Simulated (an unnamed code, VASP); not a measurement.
## MgCd5O6 in VASP and in the unnamed code

```xyz
12
Lattice="3.3288 0.0000 0.0000 0.0000 3.3288 0.0000 0.0000 0.0000 14.1065" Properties=species:S:1:pos:R:3 pbc="T T T"
Mg    1.6644    1.6644    7.0533
Cd    0.0000    0.0000    9.3150
Cd    1.6644    1.6644   11.6758
Cd    0.0000    0.0000    0.0000
Cd    1.6644    1.6644    2.4307
Cd    0.0000    0.0000    4.7915
O     0.0000    0.0000   11.6977
O     1.6644    1.6644    0.0000
O     0.0000    0.0000    2.4088
O     1.6644    1.6644    4.9017
O     0.0000    0.0000    7.0533
O     1.6644    1.6644    9.2048
```

Alike in both runs: task single point; functional PBE; k mesh 6 × 6 × 2; occupations gaussian, width 0.1 eV; no spin polarisation.

|  | VASP | unnamed code |
| --- | --- | --- |
| version | VASP 6.6.1 | unnamed code |
| potentials or method | VASP PAW PBE potentials, release 64 (Mg_sv, Cd_sv_GW, O), cutoff 600 eV | scalar-relativistic, plane waves, PAW |
| valence electrons in the cell | 146 | 146 |

The unnamed code gave:

| Item | Value |
| --- | --- |
| gap on the k mesh at the Fermi level (eV) | none |
| rms of the force components (eV/Å) | 0.005 |

Task: Estimate VASP's values.

Result: gap on the k mesh at the Fermi level (eV): none; rms of the force components (eV/Å): 0.006.

Atom by atom the forces differ by 0.004 eV/Å (rms over components). A gap of «none» marks a metal or a gap that the smearing closes.

Noted on VASP's run: the cutoff is short for stress, so the pressure is rough.

Follow-up:

A setting needs another look in the VASP run above. ENCUT = 600 eV leaves little margin over the default cutoff (ENMAX) of the Mg_sv potential. An incomplete basis shows most in the stress, where it acts as a false pressure (Pulay stress), and so also in a relaxed cell. The usual choice for stresses is about 1.3 times the largest ENMAX.

So the calculation was run again with this line in the INCAR, all else as before:

```
ENCUT = 650
```

|  | first run | second run |
| --- | --- | --- |
| pressure (GPa) | -0.69 | -0.30 |

With the change the pressure rises by 0.39 GPa. As far as this setting goes, the second run's values are the better ones. The other settings and the input cell are as before, and weren't tested.

Both runs used VASP 6.6.1, the later one in a build with local bug fixes that don't change this comparison.

Launch commands:

- VASP: `mpirun -np 1 vasp_std > vasp.out`
- unnamed code: `dft run input.yaml --threads 4 --pin off --max-ram 8192MiB --backend cpu --events-out ev --progress --plain --runs-dir out`
